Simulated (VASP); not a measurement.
# GeAs5 (P-62m) in VASP: notebook, part 2 of 2

VASP 6.6.1. The steps go on from the part before.

## 5. Relaxation of cell and atoms, PBE

This run uses another cell than the first one, of 30.81 Å³/atom, 1.517 times its volume.

Input file INCAR:

```
SYSTEM = GeAs5
ALGO = Normal ; EDIFF = 1E-6
EDIFFG = -0.04 ; ENCUT = 600
GGA = PE ; IBRION = 2
ISIF = 3 ; ISMEAR = 0
LASPH = .TRUE. ; LCHARG = .FALSE.
LREAL = .FALSE. ; LWAVE = .FALSE.
NELM = 80 ; NSW = 90
PREC = Accurate ; SIGMA = 0.1
```

Input file KPOINTS:

```
k-points
0
G
  3 3 4
  0 0 0
```

Input file POSCAR:

```
GeAs5
1.0
    6.1006963800      0.0000000000      0.0000000000
   -3.0503481900      5.2833580400      0.0000000000
    0.0000000000      0.0000000000      5.7347039300
Ge As
1 5
Direct
    0.0000000000      0.0000000000      0.0000000000
    0.6781055900      0.0000000000      0.5000000000
    0.3218944100      0.3218944100      0.5000000000
    0.0000000000      0.6781055900      0.5000000000
    0.6666666700      0.3333333300      0.0000000000
    0.3333333300      0.6666666700      0.0000000000
```

Potentials or basis: VASP PAW PBE potentials, release 64 (Ge_d, As).

Started as:

```bash
cat potpaw_PBE.64/Ge_d/POTCAR potpaw_PBE.64/As/POTCAR > POTCAR
mpirun -np 1 vasp_std > vasp.out
```

OUTCAR:

```text
SYSTEM = GeAs5
   EDIFF = 1E-6
   EDIFFG = -0.04
   ENCUT = 600
   GGA = PE
   IBRION = 2
   ISIF = 3
   ISMEAR = 0
   LASPH = .TRUE.
   LREAL = .FALSE.
   NELM = 80
   NSW = 90
   PREC = Accurate

 ion  position               nearest neighbor table
   1  0.000  0.000  0.000-
   2  0.678  0.000  0.500-
   3  0.322  0.322  0.500-
   4  0.000  0.678  0.500-
   5  0.667  0.333  0.000-
   6  0.333  0.667  0.000-

  LATTYP: Found a hexagonal cell.
 ALAT       =     6.1006963800
 C/A-ratio  =     0.9400080864

  Lattice vectors:

 A1 = (   6.1006963800,   0.0000000000,   0.0000000000)
 A2 = (  -3.0503481900,   5.2833580400,   0.0000000000)
 A3 = (   0.0000000000,   0.0000000000,   5.7347039300)

Analysis of symmetry for initial positions (statically):
=====================================================================
 Subroutine PRICEL returns:
 Original cell was already a primitive cell.

 Routine SETGRP: Setting up the symmetry group for a
 hexagonal supercell.

 Subroutine GETGRP returns: Found 12 space group operations
 (whereof 12 operations were pure point group operations)
 out of a pool of 24 trial point group operations.

The static configuration has the point symmetry D_3h.

Analysis of symmetry for dynamics (positions and initial velocities):
=====================================================================
 Subroutine PRICEL returns:
 Original cell was already a primitive cell.

 Routine SETGRP: Setting up the symmetry group for a
 hexagonal supercell.

 Subroutine GETGRP returns: Found 12 space group operations
 (whereof 12 operations were pure point group operations)
 out of a pool of 24 trial point group operations.

The dynamic configuration has the point symmetry D_3h.

 Subroutine INISYM returns: Found 12 space group operations
 (whereof 12 operations are pure point group operations),
 and found     1 'primitive' translations

----------------------------------------------------------------------------------------

                                     Primitive cell

  volume of cell :     184.8419

  direct lattice vectors                    reciprocal lattice vectors
     6.100696380  0.000000000  0.000000000     0.163915714  0.094636781  0.000000000
    -3.050348190  5.283358040  0.000000000     0.000000000  0.189273563  0.000000000
     0.000000000  0.000000000  5.734703930     0.000000000  0.000000000  0.174376919

  length of vectors
     6.100696380  6.100696375  5.734703930     0.189273563  0.189273563  0.174376919

  position of ions in fractional coordinates (direct lattice)
     0.000000000  0.000000000  0.000000000
     0.678105590  0.000000000  0.500000000
     0.321894410  0.321894410  0.500000000
     0.000000000  0.678105590  0.500000000
     0.666666670  0.333333330  0.000000000
     0.333333330  0.666666670  0.000000000

  ion indices of the primitive-cell ions
   primitive index   ion index
                 1           1
                 2           2
                 3           3
                 4           4
                 5           5
                 6           6

----------------------------------------------------------------------------------------

 KPOINTS: k-points

Automatic generation of k-mesh.
 Grid dimensions read from file:
 generate k-points for:    3    3    4

 Generating k-lattice:

  Cartesian coordinates                     Fractional coordinates (reciprocal lattice)
     0.054638571  0.031545594  0.000000000     0.333333333 -0.000000000  0.000000000
     0.000000000  0.063091188  0.000000000     0.000000000  0.333333333  0.000000000
     0.000000000  0.000000000  0.043594230     0.000000000  0.000000000  0.250000000

  Length of vectors
     0.063091188  0.063091188  0.043594230

  Shift w.r.t. Gamma in fractional coordinates (k-lattice)
     0.000000000  0.000000000  0.000000000

 Subroutine IBZKPT returns following result:
 ===========================================

 Found      9 irreducible k-points:

 Following reciprocal coordinates:
            Coordinates               Weight
  0.000000  0.000000  0.000000      1.000000
  0.333333  0.000000  0.000000      6.000000
  0.333333  0.333333  0.000000      2.000000
  0.000000  0.000000  0.250000      2.000000
  0.333333  0.000000  0.250000     12.000000
  0.333333  0.333333  0.250000      4.000000
  0.000000  0.000000  0.500000      1.000000
  0.333333  0.000000  0.500000      6.000000
  0.333333  0.333333  0.500000      2.000000
   k-points           NKPTS =      9   k-points in BZ     NKDIM =      9   number of bands    NBANDS=     23
   number of dos      NEDOS =    301   number of ions     NIONS =      6
   total plane-waves  NPLWV = 120000
   dimension x,y,z NGX =    50 NGY =   50 NGZ =   48
   dimension x,y,z NGXF=   100 NGYF=  100 NGZF=   96
   ions per type =               1   5
   NGX,Y,Z   is equivalent  to a cutoff of  13.63, 13.63, 13.91 a.u.
   NGXF,Y,Z  is equivalent  to a cutoff of  27.25, 27.25, 27.83 a.u.
 SYSTEM =  GeAs5
   PREC   = accura    normal or accurate (medium, high low for compatibility)
   ISTART =      0    job   : 0-new  1-cont  2-samecut
   ICHARG =      2    charge: 1-file 2-atom 10-const
   ISPIN  =      1    spin polarized calculation?
   LNONCOLLINEAR =      F non collinear calculations
   LSORBIT =      F    spin-orbit coupling
   LASPH  =      T    aspherical Exc in radial PAW
   ENCUT  =  600.0 eV  44.10 Ry    6.64 a.u.  12.18 12.18 11.45*2*pi/ulx,y,z
   NELM   =     80;   NELMIN=  2; NELMDL= -5     # of ELM steps
   EDIFF  = 0.1E-05   stopping-criterion for ELM
   LREAL  =      F    real-space projection
   EDIFFG = -.4E-01   stopping-criterion for IOM
   NSW    =     90    number of steps for IOM
   IBRION =      2    ionic relax: 0-MD 1-quasi-New 2-CG
   NFREE  =      1    steps in history (QN), initial steepest desc. (CG)
   ISIF   =      3    stress and relaxation
   ISYM   =      2    0-nonsym 1-usesym 2-fastsym
   POTIM  = 0.5000    time-step for ionic-motion
   TEBEG  =    0.0;   TEEND  =   0.0 temperature during run
   PSTRESS=    0.0 pullay stress
   NELECT =      39.0000    total number of electrons
   NUPDOWN=      -1.0000    fix difference up-down
   EMIN   =  10.00;   EMAX   =-10.00  energy-range for DOS
   EFERMI =   0.00;   METHOD = LEGACY
   ISMEAR =     0;   SIGMA  =   0.10  broadening in eV -4-tet -1-fermi 0-gaus
   EFERMI_NEDOS =   21; number of points for ismear=-14 and -15
   IALGO  =     38    algorithm
   IMIX   =      4    mixing-type and parameters
     AMIX     =   0.40;   BMIX     =  1.00
     AMIX_MAG =   1.60;   BMIX_MAG =  1.00
  volume/ion in A,a.u.               =      30.81       207.90
  Fermi-wavevector in a.u.,A,eV,Ry     =   0.974607  1.841740 12.923615  0.949859
  Thomas-Fermi vector in A             =   2.105080
   LORBIT       =      0    0 simple, 1 ext, 2 COOP (PROOUT), +10 PAW based schemes
   GGA     = PE    functional components
   LHFCALC =     F    Hartree Fock is set to
   AEXX    =    0.0000 exact exchange contribution
   IVDW    =     0    specifies the selected vdW correction
   LEPSILON=     F    determine dielectric tensor
   LRPA    =     F    only Hartree local field effects (RPA)
 conjugate gradient relaxation of ions
 non-spin polarized calculation
 Gauss-broadening in eV      SIGMA  =   0.10
  energy-cutoff  :      600.00
  volume of cell :      184.84
 maximum number of plane-waves:      6189
 NGX is ok and might be reduce to    50

--------------------------------------- Ionic step        1  -------------------------------------------

 number of electron      38.9999993 magnetization

 Free energy of the ion-electron system (eV)
  ---------------------------------------------------
  ext. energy  EPLUGINS =         0.00000000
  ---------------------------------------------------
  free energy    TOTEN  =       -20.99388206 eV

  energy without entropy =      -20.96366902  energy(sigma->0) =      -20.97877554

 E-fermi :   2.1774     XC(G=0):  -8.8052

 val. band max:        2.1551380915   @ k =   0.3333   0.0000   0.5000
 cond. band min:       2.1897942442   @ k =   0.3333   0.0000   0.0000
 fundamental gap:      0.0346561528
 Fermi energy:         2.1774396097

 k-point     1 :       0.0000    0.0000    0.0000
  band No.  band energies     occupation
      1     -23.0892      2.00000
      2     -23.0892      2.00000
      3     -23.0821      2.00000
      4     -23.0821      2.00000
      5     -23.0796      2.00000
      6      -9.5511      2.00000
[... 336 lines left out ...]
  FREE ENERGIE OF THE ION-ELECTRON SYSTEM (eV)
  ---------------------------------------------------
  free  energy   TOTEN  =       -25.3229870320 eV

  energy  without entropy=      -25.3030981288  energy(sigma->0) =      -25.31304258

[... ionic steps 4 to 10 ...]

--------------------------------------- Ionic step       11  -------------------------------------------

 number of electron      39.0000003 magnetization

------------------------ aborting loop because EDIFF is reached ----------------------------------------
[... 75 lines left out ...]
--------------------------------------- Ionic step       13  -------------------------------------------

 number of electron      38.9999999 magnetization

 Free energy of the ion-electron system (eV)
  ---------------------------------------------------
  ext. energy  EPLUGINS =         0.00000000
  ---------------------------------------------------
  free energy    TOTEN  =       -25.61107256 eV

  energy without entropy =      -25.58798299  energy(sigma->0) =      -25.59952777

 E-fermi :   5.9584     XC(G=0): -10.5093

 val. band max:        5.7447567446   @ k =   0.0000   0.0000   0.0000
 cond. band min:       5.9666638621   @ k =   0.3333   0.0000   0.2500
 fundamental gap:      0.2219071175
 Fermi energy:         5.9583813468

 k-point     1 :       0.0000    0.0000    0.0000
  band No.  band energies     occupation
      1     -19.0938      2.00000
      2     -19.0788      2.00000
      3     -19.0788      2.00000
      4     -19.0578      2.00000
      5     -19.0578      2.00000
      6      -8.7872      2.00000
[... 256 lines left out ...]
  FREE ENERGIE OF THE ION-ELECTRON SYSTEM (eV)
  ---------------------------------------------------
  free  energy   TOTEN  =       -25.6110725627 eV

  energy  without entropy=      -25.5879829854  energy(sigma->0) =      -25.59952777

 reached required accuracy - stopping structural energy minimisation
```

Wall time 3.3 min (1 thread of Intel Xeon 6975P-C (Granite Rapids), shared host); peak memory 0.38 GiB.

What came out:

| Property | Result |
| --- | --- |
| Free energy | -25.6111 eV |
| Relaxed volume | 20.31 Å³/atom |
| Relaxed cell | a = 5.134 Å, b = 5.134 Å, c = 5.337 Å, α = 90.00°, β = 90.00°, γ = 120.00° |
| Space group after relaxing (to 0.05 Å) | P-62m (No. 189) |
| Energy gained by relaxing | 769.5 meV/atom |
| Ionic steps | 13 |
| Pressure after relaxing | -0.1 GPa |
| Largest force after relaxing | 0.014 eV/Å |

Forces in eV/Å, atoms in the order of the input:
```
Ge   0.000  0.000  0.000
As  -0.014  0.000  0.000
As   0.007  0.012  0.000
As   0.007 -0.012  0.000
As   0.000  0.000  0.000
As   0.000  0.000  0.000
```

Step by step:
| step | energy change (eV) | largest force (eV/Å) | pressure (GPa) | volume (Å³) |
| --- | --- | --- | --- | --- |
| 1 | 0.0000 | 0.5183 | -13.11 | 184.84 |
| 2 | -4.1773 | 0.4165 | -4.73 | 125.25 |
| 3 | -4.3291 | 0.2857 | -0.36 | 117.02 |
| 4 | -4.3309 | 0.2639 | 0.37 | 115.87 |
| 5 | -4.4231 | 0.3994 | 0.79 | 115.42 |
| 6 | -4.4402 | 0.4996 | 1.37 | 115.06 |
| 7 | -4.5147 | 0.6130 | 0.20 | 118.12 |
| 8 | -4.5465 | 0.0675 | -2.25 | 127.52 |
| 9 | -4.5769 | 0.4290 | -1.54 | 123.27 |
| 10 | -4.6025 | 0.0926 | -0.07 | 122.70 |
| 11 | -4.6033 | 0.0013 | -0.34 | 122.79 |
| 12 | -4.6154 | 0.0083 | -0.19 | 122.15 |
| 13 | -4.6172 | 0.0142 | -0.08 | 121.85 |

Final structure:
```xyz
6
Lattice="5.1344 0.0000 0.0000 -2.5672 4.4465 0.0000 0.0000 0.0000 5.3373" Properties=species:S:1:pos:R:3 pbc="T T T"
Ge    0.0000    0.0000    0.0000
As    3.6600    0.0000    2.6686
As    0.7372    1.2768    2.6686
As    3.3044    3.1697    2.6686
As    2.5672    1.4822    0.0000
As    0.0000    2.9643    0.0000
```

Levels at points of the mesh, in eV from the Fermi level:
| k point | band 16 | band 17 | band 18 | band 19 | band 20 | band 21 | band 22 | band 23 |
| --- | --- | --- | --- | --- | --- | --- | --- | --- |
| (0.00, 0.00, 0.00) | -2.52 | -2.52 | -1.75 | -1.75 | -1.24 | -0.44 | -0.44 | -0.21 |
| (0.00, 0.00, 0.50) | -3.70 | -3.29 | -3.29 | -2.96 | -1.93 | -1.65 | 2.45 | 2.45 |

Caveat: the k points lie up to 0.47 Å⁻¹ apart in the final cell; the volume moved by over 15 % at a fixed basis, so the end points are rough; the bands computed are all filled at some k points, so no gap is given.

## 6. Relaxation of cell and atoms, PBE

Input file INCAR:

```
PREC = Accurate
ENCUT = 600
EDIFF = 1E-7
ISMEAR = 0
SIGMA = 0.1
LREAL = F
LASPH = T
NELM = 80
ALGO = Normal
ISIF = 3
LWAVE = F
LCHARG = F
GGA = PE
IBRION = 2
NSW = 90
EDIFFG = -0.04
```

Input file KPOINTS:

```
regular mesh
0
Gamma
  6 6 4
```

Input file POSCAR:

```
GeAs5
1.0
    5.1406154835      0.0000000000      0.0000000000
   -2.5703077417      4.4519035998      0.0000000000
    0.0000000000      0.0000000000      5.3254028133
Ge As
1 5
Direct
    0.0000000000      0.0000000000      0.0000000000
    0.7146488199      0.0000000000      0.5000000000
    0.2853511801      0.2853511801      0.5000000000
    0.0000000000      0.7146488199      0.5000000000
    0.6666666667      0.3333333333      0.0000000000
    0.3333333333      0.6666666667      0.0000000000
```

Potentials or basis: VASP PAW PBE potentials, release 64 (Ge_d, As).

Started as:

```bash
cat potpaw_PBE.64/Ge_d/POTCAR potpaw_PBE.64/As/POTCAR > POTCAR
mpirun -np 1 vasp_std > vasp.out
```

It took 3.5 min on 1 thread of Intel Xeon 6975P-C (Granite Rapids), shared host; peak memory 0.32 GiB.

It converged, with:

* Free energy: -25.3845 eV
* Relaxed volume: 19.79 Å³/atom
* Relaxed cell: a = 5.138 Å, b = 5.138 Å, c = 5.193 Å, α = 90.00°, β = 90.00°, γ = 120.00°
* Space group after relaxing (to 0.05 Å): P-62m (No. 189)
* Energy gained by relaxing: 3.0 meV/atom
* Ionic steps: 10
* Pressure after relaxing: 0.0 GPa
* Largest force after relaxing: 0.031 eV/Å

Forces on the atoms (eV/Å):
```
Ge   0.000  0.000  0.000
As   0.031  0.000  0.000
As  -0.016 -0.027  0.000
As  -0.016  0.027  0.000
As   0.000  0.000  0.000
As   0.000  0.000  0.000
```

Stress tensor (GPa, compression positive):
```
 0.09  0.00  0.00
 0.00  0.09  0.00
 0.00  0.00 -0.12
```

The path:
```
step  energy change (eV)  largest force (eV/Å)  pressure (GPa)  volume (Å³)
   1              0.0000                0.1418            0.51       121.87
   2             -0.0040                0.0101           -0.43       123.01
   3             -0.0043                0.0329           -0.28       122.78
   4             -0.0055                0.0480           -0.15       122.34
   5             -0.0060                0.0772            0.03       121.76
   6             -0.0072                0.0703            0.00       121.51
   7             -0.0113                0.0686           -0.08       120.75
   8             -0.0174                0.0027            0.03       119.24
   9             -0.0174                0.0119            0.06       118.97
  10             -0.0177                0.0312            0.02       118.73
```

Final structure:
```yaml
crystal:
  lattice:
    - [5.13799, 0.00000, 0.00000]
    - [-2.56899, 4.44963, 0.00000]
    - [0.00000, 0.00000, 5.19334]
  atoms:
    - { symbol: Ge, position: [0.00000, 0.00000, 0.00000] }
    - { symbol: As, position: [0.69786, 0.00000, 0.50000] }
    - { symbol: As, position: [0.30214, 0.30214, 0.50000] }
    - { symbol: As, position: [0.00000, 0.69786, 0.50000] }
    - { symbol: As, position: [0.66667, 0.33333, 0.00000] }
    - { symbol: As, position: [0.33333, 0.66667, 0.00000] }
```

Levels at points of the mesh, in eV from the Fermi level:
```csv
k point,band 17,band 18,band 19,band 20,band 21,band 22,band 23
"(0.00, 0.00, 0.00)",-2.40,-1.68,-1.43,-1.43,-0.51,-0.51,-0.15
"(0.50, 0.00, 0.00)",-1.89,-1.22,-0.72,-0.20,0.10,1.17,2.27
"(0.00, 0.00, 0.50)",-3.53,-3.25,-3.25,-1.50,-1.32,2.80,2.80
"(0.50, 0.00, 0.50)",-0.77,-0.21,-0.16,0.50,0.72,1.34,1.56
```

Caveat: the bands computed are all filled at some k points, so no gap is given.

## 7. Single point, PBE

This run uses another cell than the first one, of the same volume but with other edges.

Input file INCAR:

```
ALGO     = Normal         # electronic algorithm
EDIFF    = 1E-7           # SCF threshold, eV
ENCUT    = 520            # plane-wave cutoff, eV
GGA      = PE             # functional
ISIF     = 2              # what is computed and relaxed
ISMEAR   = 0              # smearing method
LASPH    = T              # aspherical terms in the spheres
LCHARG   = F              # write CHGCAR
LREAL    = F              # projectors in reciprocal space
LWAVE    = F              # write WAVECAR
NBANDS   = 28             # bands
NELM     = 100            # most SCF steps
PREC     = Accurate       # precision mode
SIGMA    = 0.1            # smearing width, eV
```

Input file KPOINTS:

```
k-points
0
Gamma
  12 12 8
```

Input file POSCAR:

```
GeAs5
1.0
    5.1983658185      0.0000000000      0.0000000000
   -2.5991829093      4.5019168570      0.0000000000
    0.0000000000      0.0000000000      5.2159114180
Ge As
1 5
Direct
    0.0000000000      0.0000000000      0.0000000000
    0.7158981269      0.0000000000      0.5000000000
    0.2841018731      0.2841018731      0.5000000000
    0.0000000000      0.7158981269      0.5000000000
    0.6666666667      0.3333333333      0.0000000000
    0.3333333333      0.6666666667      0.0000000000
```

Started as:

```bash
cat potpaw_PBE.64/Ge_d/POTCAR potpaw_PBE.64/As/POTCAR > POTCAR
mpirun -np 1 vasp_std > vasp.out
```

Run time: 1.9 min. Hardware: 1 thread of Intel Xeon 6975P-C (Granite Rapids), shared host; peak memory 0.43 GiB.

The run converged. Its results:

| Property | Result |
| --- | --- |
| Free energy | -25.3576 eV |
| Pressure | 0.1 GPa |
| Largest force | 0.049 eV/Å |

Forces in eV/Å, atoms in the order of the input:
```
Ge   0.000  0.000  0.000
As  -0.049  0.000  0.000
As   0.025  0.042  0.000
As   0.025 -0.042  0.000
As   0.000  0.000  0.000
As   0.000  0.000  0.000
```

Stress tensor (GPa, compression positive):
```
0.19 0.00 0.00
0.00 0.19 0.00
0.00 0.00 0.04
```

Levels at points of the mesh, in eV from the Fermi level:
```csv
k point,band 18,band 19,band 20,band 21,band 22,band 23
"(0.00, 0.00, 0.00)",-1.38,-1.38,-0.84,-0.41,-0.41,-0.40
"(0.50, 0.00, 0.00)",-1.15,-0.76,-0.10,0.13,1.18,2.26
"(0.00, 0.00, 0.50)",-3.12,-2.83,-1.39,-1.12,2.83,2.83
"(0.50, 0.00, 0.50)",-0.59,-0.35,0.51,0.85,1.22,1.76
```

## 8. Summary

```csv
task,cell,k mesh,cutoff (eV),gap on the mesh (eV),pressure (GPa),relaxed volume (Å³/atom),largest force (eV/Å)
single point,"a = 5.141, b = 5.141, c = 5.325 Å, angles 90.0, 90.0, 120.0°, 6 atoms",3 × 3 × 4,520,none,0.1,-,0.07
single point,"a = 6.101, b = 6.101, c = 5.735 Å, angles 90.0, 90.0, 120.0°, 6 atoms",3 × 3 × 4,520,none,-13.1,-,0.52
single point,"a = 5.159, b = 5.159, c = 5.300 Å, angles 90.0, 90.0, 120.0°, 6 atoms",6 × 6 × 4,520,none,0.1,-,0.08
relaxation of cell and atoms,"relaxed from a = 6.101, b = 6.101, c = 5.735 Å, angles 90.0, 90.0, 120.0°, 6 atoms",3 × 3 × 4,600,-,-0.1,20.31,0.01
relaxation of cell and atoms,"relaxed from a = 5.141, b = 5.141, c = 5.325 Å, angles 90.0, 90.0, 120.0°, 6 atoms",6 × 6 × 4,600,-,0.0,19.79,0.03
single point,"a = 5.198, b = 5.198, c = 5.216 Å, angles 90.0, 90.0, 120.0°, 6 atoms",12 × 12 × 8,520,none,0.1,-,0.05
```

Alike in all rows: level PBE; potentials or basis VASP PAW PBE potentials, release 64 (Ge_d, As); no spin polarisation; smearing gaussian 0.1 eV.

Caveats: some runs use coarse meshes; the bands computed are all filled at some k points, so no gap is given (some runs); the volume moved by over 15 % at a fixed basis, so the end points are rough (some runs).

Total energies depend on the potentials used, so only differences within one code and one set of settings carry meaning.

Follow-up:

The output of one of the VASP runs behind these results (GeAs5, PBE, 3×3×4 mesh) holds a warning:

```
Your highest band is occupied at some k-points! Unless you are
performing a calculation for an insulator or semiconductor, without
unoccupied bands, you have included TOO FEW BANDS!! Please increase
the parameter NBANDS in file INCAR to ensure that the highest band
is unoccupied at all k-points. It is always recommended to include
a few unoccupied bands to accelerate the convergence of
molecular-dynamics runs (even for insulators or semiconductors),
since the presence of unoccupied bands improves wavefunction
prediction and helps to suppress 'band-crossings'.
```

With 23 bands the highest one wasn't always empty. A run without an empty band can't tell whether further states should be occupied, and if they should, its results are off.

The run was repeated with this line in the INCAR, and nothing else changed:

```
NBANDS = 33
```

The warning no longer appears.

|  | first run | second run |
| --- | --- | --- |
| energy per atom, σ → 0 (eV) | -4.2666 | -4.2704 |
| relaxed volume per atom (Å³) | 20.31 | 20.31 |
| relaxed length of the first cell vector (Å) | 5.134 | 5.136 |
| relaxed length of the third cell vector (Å) | 5.337 | 5.333 |

With the change the energy per atom falls by 0.0038 eV. As far as this setting goes, the second run's values are the better ones. But the second run ends far from its input cell, whose plane waves it kept, so it should be relaxed again from there. The other settings and the input cell are as before, and weren't tested.

Both runs used VASP 6.6.1, the later one in a build with local bug fixes that don't change this comparison. The second took 6.6 min on one core of an Intel Xeon 6975P-C, on a shared host.
